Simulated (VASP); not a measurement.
# Mesh, vacuum, cutoff and functional for Ba(111), part 6 of 6

How far does the level below the vacuum of Ba(111) depend on the numerical settings, and how far on the functional?

VASP 6.6.1, plane waves and PAW; the level of theory is named at each step.

So far, highest filled level below the vacuum (eV): step 2 (the base run, PBEsol) 2.35; step 12 (a lower cutoff, ENCUT 280, PBEsol) 2.35; step 13 (another smearing width, SIGMA 0.02, PBEsol) 2.33; step 14 (another smearing width, SIGMA 0.4, PBEsol) 2.39; step 16 (another level, functional LDA, disp none) 2.49.

## Step 20: Another level, functional r2SCAN, disp none

This step: r2SCAN; plane waves and PAW (Ba_sv) (VASP 6.6.1).

INCAR reads:

```
SYSTEM = Ba
PREC = Normal
ENCUT = 350
EDIFF = 1E-06
NELM = 120
ISMEAR = 1
SIGMA = 0.1
LREAL = .FALSE.
ALGO = Normal
METAGGA = R2SCAN
LASPH = .TRUE.
NBANDS = 68
LORBIT = 11
LWAVE = .FALSE.
LCHARG = .FALSE.
KPAR = 4
IDIPOL = 3
LDIPOL = .TRUE.
DIPOL = 0.5 0.5 0.5
LVHAR = .TRUE.
LVACPOTAV = .TRUE.
```

POSCAR reads:

```
Ba
1.0
    7.0993520831      0.0000000000      0.0000000000
    3.5496760416      6.1482192544      0.0000000000
    0.0000000000      0.0000000000     32.4914917567
Ba
11
Direct
    0.6666666667      0.6666666667      0.2769955922
    0.0000000000      0.0000000000      0.3215964737
    0.3333333333      0.3333333333      0.3661973553
    0.6666666667      0.6666666667      0.4107982369
    0.0000000000      0.0000000000      0.4553991184
    0.3333333333      0.3333333333      0.5000000000
    0.6666666667      0.6666666667      0.5446008816
    0.0000000000      0.0000000000      0.5892017631
    0.3333333333      0.3333333333      0.6338026447
    0.6666666667      0.6666666667      0.6784035263
    0.0000000000      0.0000000000      0.7230044078
```

KPOINTS reads:

```
Automatic mesh
0
Gamma
6 6 1
0 0 0
```

The projector-augmented-wave data sets are Ba_sv (PBE family, release 64).

The run is started by

```sh
mpirun -np 4 vasp_std
```

The log of the run:

```text
[banner, memory and clock lines left out]
running    4 mpi-ranks, on    1 nodes
[...]
[... a notice as in an earlier step ...]

 LDA part: xc-table for (None), standard interpolation
 POSCAR, INCAR and KPOINTS ok, starting setup
[...]
entering main loop
       N       E                     dE             d eps       ncg     rms          rms(c)
DAV:   1     0.698146246212E+03    0.69815E+03   -0.34430E+04  1088   0.903E+02
DAV:   2    -0.187760596135E+03   -0.88591E+03   -0.87380E+03  1332   0.243E+02
DAV:   3    -0.313865797675E+03   -0.12611E+03   -0.12488E+03  1328   0.970E+01
DAV:   4    -0.322123863022E+03   -0.82581E+01   -0.81651E+01  1440   0.219E+01
[...]
DAV:  24    -0.288352828134E+03   -0.75198E-05   -0.11625E-06   792   0.299E-03    0.287E-04
DAV:  25    -0.288352832525E+03   -0.43906E-05   -0.82288E-07   784   0.269E-03    0.194E-04
DAV:  26    -0.288352833287E+03   -0.76168E-06   -0.28103E-07   736   0.185E-03
 [... a notice as in an earlier step ...]

   1 F= -.28835283E+03 E0= -.28835501E+03  d E =0.652396E-02
```

It took 5.5 min on 4 MPI ranks of Intel Xeon Platinum 8375C at 2.90GHz (Ice Lake), shared host; peak memory 2.3 GiB; 22 min of CPU time.

OUTCAR, selected parts (step 20):

```text
  Total        0.5318406      0.5318406     -0.0760597      0.0000000      0.0000000      0.0000000
  in kB        0.6008338      0.6008338     -0.0859265      0.0000000      0.0000000      0.0000000
  external PRESSURE =       0.3719137 kB  Pullay stress =       0.0000000 kB

 POSITION                                       TOTAL-FORCE (eV/Angst)
 -----------------------------------------------------------------------------------
      7.09935      4.09881      9.00000        -0.000000     -0.000000     -0.044189
      0.00000      0.00000     10.44915        -0.000000     -0.000000      0.250272
      3.54968      2.04941     11.89830        -0.000000      0.000000     -0.190180
      7.09935      4.09881     13.34745        -0.000000      0.000000     -0.099561
      0.00000      0.00000     14.79660        -0.000000     -0.000000      0.000952
      3.54968      2.04941     16.24575         0.000000     -0.000000     -0.000000
      7.09935      4.09881     17.69490         0.000000      0.000000     -0.000952
      0.00000      0.00000     19.14404         0.000000     -0.000000      0.099561
      3.54968      2.04941     20.59319         0.000000      0.000000      0.190180
      7.09935      4.09881     22.04234         0.000000     -0.000000     -0.250272
      0.00000      0.00000     23.49149         0.000000      0.000000      0.044189
 -----------------------------------------------------------------------------------
    total drift:                                0.000001      0.000001      0.000036

  FREE ENERGIE OF THE ION-ELECTRON SYSTEM (eV)
  ---------------------------------------------------
  free  energy   TOTEN  =      -288.3528332867 eV

  energy  without entropy=     -288.3593572429  energy(sigma->0) =     -288.35500794

[... 2 parts as in an earlier step ...]

[... 1 further part left out ...]
[key lines of the parts left out:]
E-fermi :  -0.2474
```

Against the base run its depth below the vacuum changes by -0.05 eV.

## Step 21: The series together

Times are for 4 MPI ranks of Intel Xeon Platinum 8375C at 2.90GHz (Ice Lake), shared host. The runs compared:

```
no.  functional  highest filled level below the vacuum (eV)     time  memory (GiB)
  1         LDA                                       2.487  2.3 min           1.9
  2         PBE                                       2.319  2.5 min           2.1
  3        RPBE                                       2.218  2.2 min           2.1
  4  optB88-vdW                                       2.540   11 min           5.1
  5      r2SCAN                                       2.307  5.5 min           2.3
```

## Step 22: All runs together

This step: slab, study of settings, base PBEsol; plane waves and PAW (VASP 6.6.1).

This step runs nothing: it gathers the runs above.

This step gave:

```
highest filled level below the vacuum : 2.354 eV
```

Energies of other functionals are not comparable and are left out. All runs:

```
change from the base run  level below the vacuum (eV)  shift (eV)  energy change (meV/atom)  core seconds
                    base                        2.354           0                         0           636
              mesh 3 x 3                        2.349      -0.005                        -3           200
              mesh 3 x 3                        2.349      -0.005                        -3           220
              mesh 9 x 9                        2.362       0.008                       1.3           900
              vacuum 5 A                            -           -                     -32.2           256
              vacuum 8 A                            -           -                      -1.6           360
             vacuum 24 A                        2.354           0                         0           788
           cutoff 210 eV                        2.354           0                        -6           332
           cutoff 280 eV                        2.354           0                      -0.2           512
        smearing 0.02 eV                        2.333      -0.021                         0           684
         smearing 0.4 eV                        2.394        0.04                       1.1           988
                     LDA                        2.487       0.133                         -           560
                     PBE                        2.319      -0.035                         -         592.4
                    RPBE                        2.218      -0.136                         -           532
              optB88-vdW                         2.54       0.186                         -          2664
                  r2SCAN                        2.307      -0.047                         -          1320
```

## Step 23: Summary of results

| Quantity | Value |
| --- | --- |
| highest filled level below the vacuum | 2.35 eV |

In words: The base run puts the highest filled level 2.35 eV below the vacuum at the upper face. The meshes tried shift it by about 0.01 eV or less. The vacuum widths shift it by about 0.01 eV or less. The lower cutoffs shift it by about 0.01 eV or less. Among the smearing widths the largest shift is 0.04 eV (smearing 0.4 eV, at 1.6 times the cost). With vacuum 5 A and vacuum 8 A the program printed no vacuum level, so no level is given there, and the line on vacuum widths holds for the others alone. The functionals span 0.32 eV, from RPBE to optB88-vdW. The program warns that it found no field-free region at its default tolerance, also in runs whose level could not be checked against a flat part of the potential; that adds doubt to those levels. The thickness of the slab was not varied, and the small cell can't reconstruct. Costs come from a shared host, and the base run also writes a finer density of states, so small ratios mean little. All runs hold the atoms as cut and share one family of PAW data sets, so relaxation and each functional's own lattice are left out. LASPH is on in the runs with optB88-vdW and r2SCAN and off in those with LDA, PBE, PBEsol and RPBE, so these rows differ in more than the functional. In 1 of the runs the program warns that the highest band is occupied, so too few bands may distort their numbers, and shifts that rest on them are no clean test of a setting.

## A check: too few bands

The run discussed here is from an earlier part, so its input isn't shown above.

The log of the single point of Ba at PBEsol with SIGMA = 0.4 has this warning:

```text
 -----------------------------------------------------------------------------
|                                                                             |
|               ----> ADVICE to this user running VASP <----                  |
|                                                                             |
|     Your highest band is occupied at some k-points! Unless you are          |
|     performing a calculation for an insulator or semiconductor, without     |
|     unoccupied bands, you have included TOO FEW BANDS!! Please increase     |
|     the parameter NBANDS in file INCAR to ensure that the highest band      |
|     is unoccupied at all k-points. It is always recommended to include      |
|     a few unoccupied bands to accelerate the convergence of                 |
|     molecular-dynamics runs (even for insulators or semiconductors),        |
|     since the presence of unoccupied bands improves wavefunction            |
|     prediction and helps to suppress 'band-crossings'.                      |
|                                                                             |
 -----------------------------------------------------------------------------
```

With 68 bands, the top one holds electrons at some k points. With no empty band above it, the run can't tell whether further states should hold some too. If they should, the Fermi level and all that follows from it are off.

The log of the same run has this warning:

```text
 -----------------------------------------------------------------------------
|                                                                             |
|           W    W    AA    RRRRR   N    N  II  N    N   GGGG   !!!           |
|           W    W   A  A   R    R  NN   N  II  NN   N  G    G  !!!           |
|           W    W  A    A  R    R  N N  N  II  N N  N  G       !!!           |
|           W WW W  AAAAAA  RRRRR   N  N N  II  N  N N  G  GGG   !            |
|           WW  WW  A    A  R   R   N   NN  II  N   NN  G    G                |
|           W    W  A    A  R    R  N    N  II  N    N   GGGG   !!!           |
|                                                                             |
|     Did not find any points to average over, which means that no vacuum     |
|     field-free region was found. Please increase the size of  your cell     |
|     in the dimension of the dipole correction to obtain accurate            |
|     workfunction values.                                                    |
|                                                                             |
 -----------------------------------------------------------------------------
```

Levels are measured from the potential in the vacuum, so it has to be flat there. Widening the vacuum shows whether it was wide enough.

The rerun has more bands and has 16 Å more vacuum, with the slab unchanged. Changes to INCAR:

```diff
-NBANDS = 68
+NBANDS = 104
```

Before and after:

| run | bands | cell height (Å) | work function, upper face (eV) | wall time |
| --- | --- | --- | --- | --- |
| first run | 68 | 32.5 | 2.394 | 4.1 min |
| the same again | 68 | 32.5 | 2.394 | 4 min |
| test | 88 | 40.5 | 2.391 | 4.1 min |
| rerun | 104 | 48.5 | 2.392 | 5.8 min |

The last step of the series changes these results by at most 0.001 eV, which is about how well the rerun is converged in these settings. The warning on the bands is gone from the rerun's log. The warning on the vacuum is gone from the rerun's log. The first run was on 4 MPI ranks of Intel Xeon Platinum 8375C at 2.90GHz (Ice Lake), shared host. The new runs used another build of VASP 6.6.1, on 4 MPI ranks of AMD EPYC (Zen 4) in a virtual machine, shared host.

The work function at the upper face goes from 2.394 to 2.392 eV (-0.1 %). The other numbers above are still those of the first settings.

[Lines on the potential files, build, host, timing and source positions are cut from VASP's logs without a mark.]

[Logs are printed without paths, hosts, clocks, repeated set-up lines and the standing remarks that a program may print on its own settings, such as how far it seeks lower states.]

[Hosts, paths, dates, database ids (printed as entryN), source tags and the programs' standing remarks are cut or masked in the printed files.]

[Runs that stopped without an error message from VASP are left out.]

[In band tables of VASP the shares of atoms and orbitals are scaled to a sum of 1 inside the atoms' spheres.]
